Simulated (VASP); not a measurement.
# Mg2H3 (Amm2) in VASP: notebook

The runs below take Mg2H3 through relaxation of cell and atoms, with PBE.

All numbers are computed with VASP 6.6.1; they aren't measurements. Logs are shortened: lines on timing, memory, paths and dates and some standing lists are left out, and cuts for length are marked.

## 1. The cell of the first run

It takes space group Amm2 (No. 38, orthorhombic). The conventional cell has a = 4.112 Å, b = 6.830 Å, c = 4.421 Å, α = 90.00°, β = 90.00°, γ = 90.00°. Within 2.8 Å of Mg (site symmetry m) lie 6 H at 2.15 to 2.74 Å and 3 Mg at 2.38 to 2.53 Å. Within 2.8 Å of H (site symmetry mm2) lie 4 H at 2.08 to 2.58 Å and 4 Mg at 2.55 Å. Within 2.0 Å of H (site symmetry m) lie 1 H at 1.48 Å.

The cell was built from a structure type or drawn by symmetry, and may not be a known phase.

## 2. Relaxation of cell and atoms, PBE

The input, INCAR:

```
SYSTEM = Mg2H3
  PREC = Accurate
  ENCUT = 600
  EDIFF = 1E-7
  ISMEAR = 0
  SIGMA = 0.1
  LREAL = .False.
  LASPH = .True.
  NELM = 120
  ALGO = Normal
  ISIF = 3
  LWAVE = .False.
  LCHARG = .False.
  GGA = PE
  IBRION = 2
  NSW = 90
  EDIFFG = -0.04
  GGA_COMPAT = .False.
  NELMIN = 4
```

The input, KPOINTS:

```
Automatic mesh
0
Gamma
  4 6 6
  0 0 0
```

The input, POSCAR:

```
Mg2H3
1.0
    4.1115490200      0.0000000000      0.0000000000
    0.0000000000      3.4147997700      2.2105715800
    0.0000000000     -3.4147997700      2.2105715800
Mg H
2 3
Direct
    0.5000000000      0.0536961200      0.6838819300
    0.5000000000      0.6838819300      0.0536961200
    0.0000000000      0.6851083300      0.6851083300
    0.8205851500      0.1252257400      0.1252257400
    0.1794148500      0.1252257400      0.1252257400
```

Potentials or basis: VASP PAW PBE potentials, release 64 (Mg_sv, H).

Command:

```console
$ cat potpaw_PBE.64/Mg_sv/POTCAR potpaw_PBE.64/H/POTCAR > POTCAR
$ mpirun -np 1 vasp_std > vasp.out
```

OUTCAR:

```text
SYSTEM = Mg2H3
   PREC = Accurate
   ENCUT = 600
   EDIFF = 1E-7
   ISMEAR = 0
   LREAL = .False.
   LASPH = .True.
   NELM = 120
   ISIF = 3
   GGA = PE
   IBRION = 2
   NSW = 90
   EDIFFG = -0.04
   NELMIN = 4

 ion  position               nearest neighbor table
   1  0.500  0.054  0.684-
   2  0.500  0.684  0.054-
   3  0.000  0.685  0.685-
   4  0.821  0.125  0.125-
   5  0.179  0.125  0.125-

  LATTYP: Found a base centered orthorhombic cell.
 ALAT       =     4.4211431600
 B/A-ratio  =     1.5447587406
 C/A-ratio  =     0.9299741879

  Lattice vectors:

 A1 = (   0.0000000000,   3.4147997700,   2.2105715800)
 A2 = (   0.0000000000,  -3.4147997700,   2.2105715800)
 A3 = (   4.1115490200,   0.0000000000,   0.0000000000)

Analysis of symmetry for initial positions (statically):
=====================================================================
 Subroutine PRICEL returns:
 Original cell was already a primitive cell.

 Routine SETGRP: Setting up the symmetry group for a
 base centered orthorhombic supercell.

 Subroutine GETGRP returns: Found  4 space group operations
 (whereof  4 operations were pure point group operations)
 out of a pool of  8 trial point group operations.

The static configuration has the point symmetry C_2v.

Analysis of symmetry for dynamics (positions and initial velocities):
=====================================================================
 Subroutine PRICEL returns:
 Original cell was already a primitive cell.

 Routine SETGRP: Setting up the symmetry group for a
 base centered orthorhombic supercell.

 Subroutine GETGRP returns: Found  4 space group operations
 (whereof  4 operations were pure point group operations)
 out of a pool of  8 trial point group operations.

The dynamic configuration has the point symmetry C_2v.

 Subroutine INISYM returns: Found  4 space group operations
 (whereof  4 operations are pure point group operations),
 and found     1 'primitive' translations

----------------------------------------------------------------------------------------

                                     Primitive cell

  volume of cell :      62.0734

  direct lattice vectors                    reciprocal lattice vectors
     4.111549020  0.000000000  0.000000000     0.243217336  0.000000000  0.000000000
     0.000000000  3.414799770  2.210571580     0.000000000  0.146421469  0.226185845
[... 128 lines left out ...]
 NGX is ok and might be reduce to    36
   NGX = 17   NGY = 17   NGZ = 17

--------------------------------------- Ionic step        1  -------------------------------------------

 number of electron      23.0000002 magnetization

 Free energy of the ion-electron system (eV)
  ---------------------------------------------------
  ext. energy  EPLUGINS =         0.00000000
  ---------------------------------------------------
  free energy    TOTEN  =        -8.58758651 eV

  energy without entropy =       -8.58251496  energy(sigma->0) =       -8.58505073

------------------------ aborting loop because EDIFF is reached ----------------------------------------

  FORCE on cell =-STRESS in cart. coord.  units (eV):
  Direction    XX          YY          ZZ          XY          YZ          ZX
  --------------------------------------------------------------------------------------
  -------------------------------------------------------------------------------------
  Total       -5.8654346      0.7752513     11.4675156      0.0000000      0.0000000      0.0000000
  in kB     -151.3928917     20.0100333    295.9883579      0.0000000      0.0000000      0.0000000
  external PRESSURE =      54.8684999 kB  Pullay stress =       0.0000000 kB
[... 98 lines left out ...]
  FREE ENERGIE OF THE ION-ELECTRON SYSTEM (eV)
  ---------------------------------------------------
  free  energy   TOTEN  =       -10.0042953961 eV

  energy  without entropy=       -9.9973187283  energy(sigma->0) =      -10.00080706

[... ionic steps 4 to 41 ...]

--------------------------------------- Ionic step       42  -------------------------------------------

 number of electron      23.0000026 magnetization

------------------------ aborting loop because EDIFF is reached ----------------------------------------
[... 73 lines left out ...]
--------------------------------------- Ionic step       44  -------------------------------------------

 number of electron      23.0000064 magnetization

 Free energy of the ion-electron system (eV)
  ---------------------------------------------------
  ext. energy  EPLUGINS =         0.00000000
  ---------------------------------------------------
  free energy    TOTEN  =       -11.47009099 eV

  energy without entropy =      -11.46451636  energy(sigma->0) =      -11.46730367

 E-fermi :   1.7897     XC(G=0):  -8.5330

 val. band max:        1.6894974493   @ k =   0.5000   0.5000   0.5000
 cond. band min:       1.7960130724   @ k =   0.5000   0.3333   0.3333
 fundamental gap:      0.1065156231
 Fermi energy:         1.7897446581

 k-point     1 :       0.0000    0.0000    0.0000
  band No.  band energies     occupation
      1     -74.3110      2.00000
      2     -74.3011      2.00000
      3     -41.1203      2.00000
      4     -41.0895      2.00000
      5     -41.0850      2.00000
      6     -41.0814      2.00000
      7     -41.0735      2.00000
      8     -41.0560      2.00000
      9      -7.4591      2.00000
     10      -3.8846      2.00000
     11       0.4263      2.00000
     12       2.5006      0.00000
     13       3.3562      0.00000
     14       3.5517      0.00000
[... 401 lines left out ...]
      2     -74.2995      2.00000
      3     -41.1310      2.00000
      4     -41.1236      2.00000
      5     -41.1160      2.00000
      6     -41.0792      2.00000
      7     -41.0690      2.00000
      8     -41.0517      2.00000
      9      -5.1127      2.00000
     10      -2.3459      2.00000
     11      -0.0542      2.00000
     12       2.3596      0.00000
     13       3.6603      0.00000
     14       4.0490      0.00000
     15       5.4039      0.00000

 [... further k-points ...]

------------------------ aborting loop because EDIFF is reached ----------------------------------------

  FORCE on cell =-STRESS in cart. coord.  units (eV):
  Direction    XX          YY          ZZ          XY          YZ          ZX
  --------------------------------------------------------------------------------------
  -------------------------------------------------------------------------------------
  Total       -0.0263491     -0.1272329     -0.0102349      0.0000000      0.0000000      0.0000000
  in kB       -0.6892086     -3.3280071     -0.2677114      0.0000000      0.0000000      0.0000000
  external PRESSURE =      -1.4283090 kB  Pullay stress =       0.0000000 kB
[... 20 lines left out ...]
  FREE ENERGIE OF THE ION-ELECTRON SYSTEM (eV)
  ---------------------------------------------------
  free  energy   TOTEN  =       -11.4700909924 eV

  energy  without entropy=      -11.4645163566  energy(sigma->0) =      -11.46730367

 reached required accuracy - stopping structural energy minimisation
```

It took 13 min on 1 thread of AMD EPYC 9R45 (Zen 5), shared host; peak memory 0.18 GiB.

What came out:

```yaml
Free_energy: -11.4701 eV
Relaxed_volume: 12.25 Å³/atom
Relaxed_cell: a = 2.936 Å, b = 4.859 Å, c = 4.859 Å, α = 117.91°, β = 90.00°, γ = 90.00°
Space_group_after_relaxing_to_0.1_Å: Amm2 (No. 38)
Energy_gained_by_relaxing: 576.5 meV/atom
Ionic_steps: 44
Pressure_after_relaxing: -0.1 GPa
Largest_force_after_relaxing: 0.024 eV/Å
Band_gap_on_the_k_mesh: zero (an odd number of electrons rules out a gap without spin polarisation)
```

Forces in eV/Å, atoms in the order of the input:
```
Mg   0.000  0.006 -0.018
Mg   0.000 -0.006 -0.018
H    0.000  0.000  0.017
H   -0.022  0.000  0.009
H    0.022  0.000  0.009
```

The path:
| step | energy change (eV) | largest force (eV/Å) | pressure (GPa) | volume (Å³) |
| --- | --- | --- | --- | --- |
| 1 | 0.0000 | 0.5781 | 5.49 | 62.07 |
| 3 | -1.4167 | 1.3035 | -4.02 | 67.85 |
| 5 | -1.7407 | 0.7989 | -3.70 | 65.58 |
| 7 | -1.7977 | 1.2048 | -3.46 | 63.66 |
| 9 | 0.1668 | 12.3831 | 9.04 | 53.64 |
| 11 | -1.7617 | 2.1251 | -0.42 | 57.28 |
| 13 | -1.9153 | 0.7209 | -2.12 | 58.78 |
| 15 | -1.9950 | 1.9205 | 5.30 | 56.05 |
| 17 | -2.1306 | 0.8412 | 3.43 | 56.73 |
| 19 | -2.3221 | 0.9991 | 3.04 | 56.65 |
| 21 | -2.5146 | 0.7736 | -1.80 | 58.96 |
| 23 | -2.6670 | 0.4044 | 1.66 | 58.60 |
| 25 | -2.7197 | 0.8082 | 0.49 | 59.81 |
| 27 | -2.7869 | 0.4535 | 0.52 | 61.60 |
| 29 | -2.8034 | 0.3033 | -1.20 | 62.78 |
| 31 | -2.8331 | 0.3773 | -1.43 | 63.23 |
| 33 | -2.8602 | 0.3680 | -0.54 | 61.99 |
| 35 | -2.8708 | 0.1469 | 0.74 | 61.04 |
| 37 | -2.8783 | 0.0675 | -0.01 | 60.93 |
| 39 | -2.8792 | 0.1352 | -0.11 | 60.91 |
| 41 | -2.8809 | 0.0508 | 0.34 | 60.76 |
| 43 | -2.8821 | 0.1091 | 0.01 | 61.16 |
| 44 | -2.8825 | 0.0242 | -0.14 | 61.25 |

Final structure:
```
CELL_PARAMETERS angstrom
2.93592 0.00000 0.00000
0.00000 4.16284 2.50589
0.00000 -4.16284 2.50589
ATOMIC_POSITIONS crystal
Mg 0.50000 0.91596 0.57009
Mg 0.50000 0.57009 0.91596
H 0.00000 0.73465 0.73465
H 0.86844 0.22622 0.22622
H 0.13156 0.22622 0.22622
```

Levels at points of the mesh, in eV from the Fermi level:
```
           k point  band 8  band 9  band 10  band 11  band 12  band 13  band 14  band 15
(0.00, 0.00, 0.00)  -42.85   -9.25    -5.67    -1.36     0.71     1.57     1.76     2.14
(0.50, 0.00, 0.00)  -42.84   -7.10    -3.96    -2.53     2.18     3.71     4.04     4.15
(0.00, 0.50, 0.00)  -42.85   -8.32    -7.05    -2.31    -1.68     3.58     5.10     7.41
(0.50, 0.50, 0.00)  -42.84   -6.64    -4.66    -0.63    -0.49     1.24     2.21     2.99
(0.00, 0.50, 0.50)  -42.85   -8.59    -5.78    -4.58    -0.82     3.92     6.91     7.00
(0.50, 0.50, 0.50)  -42.85   -6.84    -3.94    -0.72    -0.60    -0.10     2.87     3.19
```

Caveat: the k points lie up to 0.54 Å⁻¹ apart in the final cell, too coarse for converged energies and pressures of a metal; the cutoff is under 1.25 times the usual one of these potentials, so pressure, stress and relaxed cells hold a basis-set (Pulay) error; a cell axis changed by over 15 % at a fixed basis, so the end point is rough.

## 3. Relaxation of cell and atoms, PBE

Changes to INCAR since step 2:

```diff
@@ -2,3 +2,3 @@
   PREC = Accurate
-  ENCUT = 600
+  ENCUT = 750
   EDIFF = 1E-7
```

KPOINTS is that of step 2.

POSCAR is that of step 2.

Potentials or basis: VASP PAW PBE potentials, release 64 (Mg_sv, H).

Command:

```console
$ cat potpaw_PBE.64/Mg_sv/POTCAR potpaw_PBE.64/H/POTCAR > POTCAR
$ mpirun -np 1 vasp_std > vasp.out
```

It took 16 min on 1 thread of Intel Xeon 6975P-C (Granite Rapids), shared host; peak memory 0.26 GiB.

Results (log left out):

* Free energy: -11.8726 eV
* Relaxed volume: 13.67 Å³/atom
* Relaxed cell: a = 2.933 Å, b = 5.184 Å, c = 5.184 Å, α = 119.90°, β = 90.00°, γ = 90.00°
* Space group after relaxing (to 0.1 Å): Cmmm (No. 65)
* Energy gained by relaxing: 660.0 meV/atom
* Ionic steps: 58
* Pressure after relaxing: 0.1 GPa
* Largest force after relaxing: 0.030 eV/Å
* Band gap on the k mesh: zero (an odd number of electrons rules out a gap without spin polarisation)

Forces in eV/Å, atoms in the order of the input:
```
Mg   0.000 -0.030 -0.005
Mg   0.000  0.030 -0.005
H    0.000  0.000 -0.012
H    0.002  0.000  0.010
H   -0.002  0.000  0.010
```

Stress tensor (GPa, compression positive):
```
 0.36  0.00  0.00
 0.00  0.03  0.00
 0.00  0.00 -0.19
```

The path:
```
step  energy change (eV)  largest force (eV/Å)  pressure (GPa)  volume (Å³)
   1              0.0000                0.5737            5.18        62.07
   3             -1.5497                1.3697           -1.21        67.68
   5             -1.9123                1.1852           -1.75        67.00
   7             -2.1514                2.1085            1.42        64.14
   9             -2.2168                0.6822           -0.17        64.96
  11             -2.3391                0.6930           -0.33        64.83
  13             -2.4697                0.7487           -0.90        64.59
  15             -2.6386                1.1743           -0.25        63.66
  17             -2.6375                0.9182            8.99        59.20
  19             -2.9190                0.3355            3.71        63.20
  21             -2.9770                1.2207            3.23        65.90
  23             -3.0787                0.5496           -1.67        72.79
  25             -3.0931                0.4501           -1.03        72.02
  27             -3.1211                1.3811           -1.28        74.45
  29             -3.1377                0.6820           -1.32        73.76
  31             -3.1706                0.5719           -2.51        74.43
  33             -3.2105                0.2005           -1.88        73.08
  35             -3.2148                0.2630           -1.54        72.33
  37             -3.2635                0.2135           -0.51        69.77
  39             -3.2800                0.1635            0.68        67.22
  41             -3.2857                0.1864            0.40        67.59
  43             -3.2872                0.0893            0.01        67.88
  45             -3.2919                0.0434           -0.10        68.59
  47             -3.2927                0.0473           -0.16        69.00
  49             -3.2957                0.1772            0.00        68.52
  51             -3.2961                0.2171            0.05        68.37
  53             -3.2974                0.1114            0.22        68.20
  55             -3.2979                0.0222            0.40        68.00
  57             -3.2990                0.0159            0.27        68.13
  58             -3.2998                0.0303            0.06        68.33
```

Final structure:
```
Mg H
1.0
     2.93335    0.00000    0.00000
     0.00000    4.48674    2.59589
     0.00000   -4.48674    2.59589
Mg H
2 3
Direct
  0.50000 0.90775 0.56805
  0.50000 0.56805 0.90775
  0.00000 0.73691 0.73691
  0.86936 0.23022 0.23022
  0.13064 0.23022 0.23022
```

Levels at points of the mesh, in eV from the Fermi level:
```csv
k point,band 8,band 9,band 10,band 11,band 12,band 13,band 14,band 15
"(0.00, 0.00, 0.00)",-42.92,-8.76,-5.70,-1.78,0.61,0.80,1.74,1.93
"(0.50, 0.00, 0.00)",-42.92,-6.76,-3.85,-1.99,1.83,3.45,3.59,4.12
"(0.00, 0.50, 0.00)",-42.92,-8.02,-6.75,-2.57,-1.77,2.98,4.80,6.53
"(0.50, 0.50, 0.00)",-42.92,-6.44,-4.33,-0.30,-0.07,1.08,2.16,2.91
"(0.00, 0.50, 0.50)",-42.93,-8.29,-5.69,-4.46,-0.63,3.19,6.14,6.29
"(0.50, 0.50, 0.50)",-42.92,-6.60,-3.78,-0.45,-0.36,0.02,3.13,3.28
```

Caveat: the k points lie up to 0.54 Å⁻¹ apart in the final cell, too coarse for converged energies and pressures of a metal; a cell axis changed by over 15 % at a fixed basis, so the end point is rough.

The «fundamental gap» in VASP's log is the distance between the sampled levels on either side of the Fermi energy, which even a metal has on a finite mesh.

Checking the settings:

There is a fault in the input of one of the VASP runs behind these results (Mg2H3, PBE, 4×6×6 mesh, Mg_sv). ENCUT = 600 eV leaves little margin over the default cutoff (ENMAX) of the Mg_sv potential. An incomplete basis shows most in the stress, where it acts as a false pressure (Pulay stress), and so also in a relaxed cell. The usual choice for stresses is about 1.3 times the largest ENMAX.

So the calculation was run again with this line in the INCAR, and nothing else changed:

```
ENCUT = 650
```

|  | first run | second run |
| --- | --- | --- |
| relaxed volume per atom (Å³) | 12.25 | 12.79 |
| relaxed length of the first cell vector (Å) | 2.936 | 2.937 |
| relaxed length of the second cell vector (Å) | 4.859 | 4.980 |
| relaxed length of the third cell vector (Å) | 4.859 | 4.980 |

With the change the relaxed volume per atom grows by 0.54 Å³ (4.4 %). As far as this setting goes, the second run's values are the better ones. But the second run ends far from its input cell, whose plane waves it kept, so it should be relaxed again from there. The other settings and the input cell are as before, and weren't tested.

Both runs used VASP 6.6.1, the later one in a build with local bug fixes that don't change this comparison. The second took 10 min on one core of an Intel Xeon 6975P-C, on a shared host.
